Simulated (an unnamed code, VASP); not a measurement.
## Cross-check of TeWS between VASP and the unnamed code

One calculation is typed for both programs; each brings its own data sets. How far apart do they land? The cell is taken from a series of runs on this material, whose earlier steps may have relaxed, scaled, displaced or heated it; both programs get it as it stands. Other levels of theory on this material are compared in a session of their own.

Method: plane waves, with VASP 6.6.1 beside it; PBEsol, in the unnamed code.

## Step 1: Starting point

The cell holds 3 atoms: 1 W, 1 S and 1 Te. Its edges and angles: a = 3.217 Å, b = 3.217 Å, c = 30.400 Å, α = 90.0°, β = 90.0°, γ = 120.0°. Vacuum lies along c.

## Step 2: unnamed code: zone-centre phonons, PBEsol

The unnamed code runs on its PAW soft_1 files.

Second derivatives magnify differences that forces hide, and they need a tight electronic threshold.

input.yaml

```yaml
crystal:
  lattice:
    - [3.2169391628, 0.0, 0.0]
    - [-1.6084695814, 2.7859510374, 0.0]
    - [0.0, 0.0, 30.4]
  atoms:
    - { symbol: W, position: [0.3333333333, 0.6666666667, 0.3326055287] }
    - { symbol: S, position: [0.6666666667, 0.3333333333, 0.3824710006] }
    - { symbol: Te, position: [0.6666666667, 0.3333333333, 0.2684761022] }
  periodic: [true, true, false]
kpoints:
  mp_grid: { grid: [9, 9, 1] }
hamiltonian:
  xc: pbesol
  pseudopotentials: { kind: paw, paw: { folder: soft_1 }, xc_functional: pbe }
scf:
  occupations: { method: fixed }
output:
  eigenvalues: true
phonons:
  method: dfpt
```

On the command line:

```sh
$ dft run input.yaml --threads 4 --pin off --max-ram 16384MiB --backend cpu --events-out ev --progress --plain --runs-dir out
```

Numbers of over 12 decimals in the logs are rounded to 6 here.

Log:

```text
Engine: dft, aarch64-unknown-linux-gnu
Pseudopotentials: kind: paw
Pseudopotential: W, paw, valence charge 14, recommended cutoff 420 eV (normal), soft_1/W.paw
Pseudopotential: S, paw, valence charge 6, recommended cutoff 420 eV (normal), soft_1/S.paw
Pseudopotential: Te, paw, valence charge 16, recommended cutoff 420 eV (normal), soft_1/Te.paw
Functional definition: PBEsol
  exchange = pbesol_x
  correlation = pbesol_c
Crystal: 3 atoms, lattice volume = 272.452 Å³
Basis set: ecut = 420 eV, 5381 PW (Γ), exchange–correlation on 48×48×432 points (8 copies of the dense FFT grid, shifted against one another)
Bands: 22, of which v1, the nominal top of the filled ones, is band 18 counted from 1 (17 counted from 0)
Symmetry: 6 space group operations
k-points: 25 of 81 (irreducible under 2 space group operations, time reversal used)
Non-local potential: W, projectors of the file, l = 0: 3, l = 1: 2, l = 2: 2, l = 3: 1
Non-local potential: S, projectors of the file, l = 0: 2, l = 1: 2, l = 2: 1
Non-local potential: Te, projectors of the file, l = 0: 2, l = 1: 2, l = 2: 2, l = 3: 1
PAW form: soft (Blöchl's): semilocal exchange-correlation on the pseudo side does not see the compensation charge
PAW frozen core: W, regenerated for the run's functional, and the local potential with it (the file was generated under x = pbe(κ = 0.804, μ = 0.219515), c = pbe(β = 0.066725))
PAW frozen core: S, regenerated for the run's functional, and the local potential with it (the file was generated under x = pbe(κ = 0.804, μ = 0.219515), c = pbe(β = 0.066725))
PAW frozen core: Te, regenerated for the run's functional, and the local potential with it (the file was generated under x = pbe(κ = 0.804, μ = 0.219515), c = pbe(β = 0.066725))
PAW one-centre angular grid: W, 590 points (default); XC on 64 Gauss nodes
PAW one-centre angular grid: S, 110 points (default); XC on 64 Gauss nodes
PAW one-centre angular grid: Te, 590 points (default); XC on 64 Gauss nodes
Initial density: superposition of atomic densities (neutral atoms: chi_scale 0, normalization atom)
Initial wavefunctions: pseudopotential atomic-orbital guess
Functional: x = pbesol(κ = 0.804, μ = 0.123457), c = pbesol(β = 0.046)
SCF iter   1: F=—  HF=-18045.861869 eV  |F-HF|=—  |Δ(HF+E_count)|=         —  Δρ=1.75e-2  dr2=4.62e0  ethr=3.10e-3  ⟨swp⟩=7.2  Hψ=3400  notcnv=0  defer=40
preconditioner: auto → Resta (q_TF=auto, 1.947 Å⁻¹)  ε∞=2.3  [insulator: Δε(μ)=1.715 eV  Ē_g=8.432 eV  n_scr=18 (ndim 8)  ℏωp=9.5 eV  f_vac=0.748  ε∞_Penn≈2.3  vacuum switching on, ρ_ref=5.2e-3 e/Å³]
SCF iter   2: F=—  HF=-18046.305368 eV  |F-HF|=—  |Δ(HF+E_count)|=   4.43e-1  Δρ=1.94e-2  dr2=1.35e1  ethr=3.10e-3  ⟨swp⟩=6.7  Hψ=1983  notcnv=0  defer=50  recentre
SCF iter   3: F=—  HF=-18045.386291 eV  |F-HF|=—  |Δ(HF+E_count)|=   9.19e-1  Δρ=1.07e-2  dr2=1.11e0  ethr=3.10e-3  ⟨swp⟩=6.3  Hψ=1712  notcnv=0  defer=48
SCF iter   4: F=—  HF=-18045.219713 eV  |F-HF|=—  |Δ(HF+E_count)|=   1.67e-1  Δρ=3.23e-3  dr2=4.42e-2  ethr=3.09e-3  ⟨swp⟩=3.2  Hψ=966  notcnv=0  defer=47
SCF iter   5: F=—  HF=-18045.221627 eV  |F-HF|=—  |Δ(HF+E_count)|=   1.91e-3  Δρ=1.65e-3  dr2=9.40e-3  ethr=1.23e-4  ⟨swp⟩=4.0  Hψ=1380  notcnv=0  defer=50
SCF iter   6: F=—  HF=-18045.220677 eV  |F-HF|=—  |Δ(HF+E_count)|=   9.50e-4  Δρ=7.84e-4  dr2=3.15e-3  ethr=2.61e-5  ⟨swp⟩=4.3  Hψ=1425  notcnv=0  defer=50
SCF iter   7: F=—  HF=-18045.219981 eV  |F-HF|=—  |Δ(HF+E_count)|=   6.96e-4  Δρ=3.20e-4  dr2=5.67e-4  ethr=8.74e-6  ⟨swp⟩=3.2  Hψ=1040  notcnv=0  defer=50
SCF iter   8: F=—  HF=-18045.219884 eV  |F-HF|=—  |Δ(HF+E_count)|=   9.78e-5  Δρ=5.16e-5  dr2=2.35e-5  ethr=1.58e-6  ⟨swp⟩=3.2  Hψ=1198  notcnv=0  defer=49
SCF iter   9: F=—  HF=-18045.219883 eV  |F-HF|=—  |Δ(HF+E_count)|=   9.48e-7  Δρ=2.06e-5  dr2=2.06e-6  ethr=6.52e-8  ⟨swp⟩=3.7  Hψ=1157  notcnv=0  defer=48
SCF iter  10: F=—  HF=-18045.219879 eV  |F-HF|=—  |Δ(HF+E_count)|=   3.95e-6  Δρ=5.46e-6  dr2=8.15e-8  ethr=5.73e-9  ⟨swp⟩=3.6  Hψ=1295  notcnv=0  defer=47
SCF iter  11: F=—  HF=-18045.219879 eV  |F-HF|=—  |Δ(HF+E_count)|=   1.44e-8  Δρ=2.22e-6  dr2=1.65e-8  ethr=2.27e-10  ⟨swp⟩=3.6  Hψ=1291  notcnv=0  defer=47
SCF iter  12: F=—  HF=-18045.219879 eV  |F-HF|=—  |Δ(HF+E_count)|=  3.49e-10  Δρ=9.81e-7  dr2=4.01e-8  ethr=4.59e-11  ⟨swp⟩=3.7  Hψ=1286  notcnv=0  defer=47
SCF iter  13: F=—  HF=-18045.219879 eV  |F-HF|=—  |Δ(HF+E_count)|=   2.86e-9  Δρ=3.72e-7  dr2=2.99e-10  ethr=4.59e-11  ⟨swp⟩=2.3  Hψ=655  notcnv=0  defer=47
SCF iter  14: F=—  HF=-18045.219879 eV  |F-HF|=—  |Δ(HF+E_count)|=  4.77e-10  Δρ=1.28e-7  dr2=1.42e-10  ethr=1.00e-12  ⟨swp⟩=23.5  Hψ=6742  notcnv=0
SCF iter  15: F=-18045.219879 eV  HF=-18045.219879 eV  |F-HF|=1.09e-11  |Δ(HF+E_count)|=  5.46e-11  Δρ=4.17e-8  dr2=1.36e-11  ethr=1.00e-12  ⟨swp⟩=10.6  Hψ=3474  notcnv=0
SCF 1 converged in 15 iterations: F = -18045.219879 eV  dr2 = 1.36e-11
  greatest PAW one-centre occupation: 0.999 electrons in one spin orbital (limit 2), on the W atom at site 0 (counted from 0), in its partial waves of l = 0
DFPT response loops at Γ: preconditioner auto → none (the input reference at scf.mixing.eps_inf says where Resta's filter doesn't serve); β = 0.50; Broyden in place of MSR1
SCF converged after 15 iterations
Free energy (F): -18045.219879 eV
Harris-Foulkes:  -18045.219879 eV  (|F-HF|=1.09e-11)
Internal energy: -18045.219879 eV  (E = F + TS)
E sigma→0 (E₀):  -18045.219879 eV
Fermi energy:    -5.294516 eV
--- Per-component energies (eV) ---
  E_band       = -1017.754720
  E_kinetic    = 705.609434
  E_local      = -80607.898130  (includes V_loc(G=0)·N_el)
  E_nonlocal   = 81.620569
  E_hartree    = 39896.683554
  E_xc         = -477.382870
  E_vxc        = -418.210943  (∫ρ·V_xc dr)
  E_paw        = -13638.343284  (= ΣΔE_a)
  E_vpaw       = -572.242555  (= ΣTr[D̂ρ^β])
  E_aug_tail   = 0.000236  (compensation charges beyond the density's cutoff)
  E_ewald      = 35993.831993
  E_core_change = 0.658618  (= ΣΔE_core)
  E_smearing   = -0.000000  (= −TS)
  E_closure    = -0.000000  (closes the sum)
  Σ components = -18045.219879   (vs F -18045.219879, Δ=0.00e0)
--- Band table (eV; the first three rows and the last of 25) ---
  k-point 0: bands = [... 14 lower, -7.6618, -5.6041, -5.6041, -5.3224, -1.9827 (-1.9827°), -1.9827 (-1.9827°), -1.4057, -0.6480]
  k-point 1: bands = [... 14 lower, -7.5818, -6.0733, -5.7734, -5.2945, -2.2711 (-2.2711°), -1.8966 (-1.8966°), -1.8244, -1.0831]
  k-point 2: bands = [... 14 lower, -7.5878, -6.9729, -5.8338, -5.7245, -3.3507, -2.2083, -1.9472, -0.7818]
  k-point 24: bands = [... 14 lower, -8.6419, -7.8901, -6.9047, -5.5909, -3.6421, -2.1634, -1.9409, -0.6227]
  ° read free of the cell's end (the report's vacuum.weakly_bound_levels)
--- Phonons (Γ-DFPT): 6 representative perturbations + reference, on 25 of 81 k-points (Σ response iterations 26) ---
  k mesh reduced under 2 symmetry operations, with k and −k counted as one. Each operation leaves every solved perturbation unchanged. A smaller set is not used because it would not reduce the number of displacements times k-points to solve
  ASR residual: 8.829e-5 → 0.000e0 eV/Å²; symmetrization residual: 1.522e-5 eV/Å²
  ASR residual per site (eV/Å²): 7.31e-5 8.83e-5 7.20e-5
  Γ frequencies (cm⁻¹): 0.00 0.00 0.00 152.19 152.19 218.34 328.04 328.04 409.89
  non-analytic LO–TO correction: not included (Born effective charges unavailable; polar crystals: no LO–TO splitting at Γ)
```

Run time: 30 s. Hardware: 4 threads of Arm Neoverse V2, shared host; peak memory 1 GiB.

The column dr2 measures how far the density is from self-consistency, as an energy; F and HF (Harris–Foulkes) agree once it is small.

(Continued in part 2 of 2.)

[Lines on the potential files, build, host, timing and source positions are cut from VASP's logs without a mark.]

[Logs are printed without paths, hosts, clocks, repeated set-up lines and the standing remarks that a program may print on its own settings, such as how far it seeks lower states.]

[Hosts, paths, dates, database ids (printed as entryN), source tags and the programs' standing remarks are cut or masked in the printed files.]

[VASP runs that did not converge can be left out without a line of their own.]
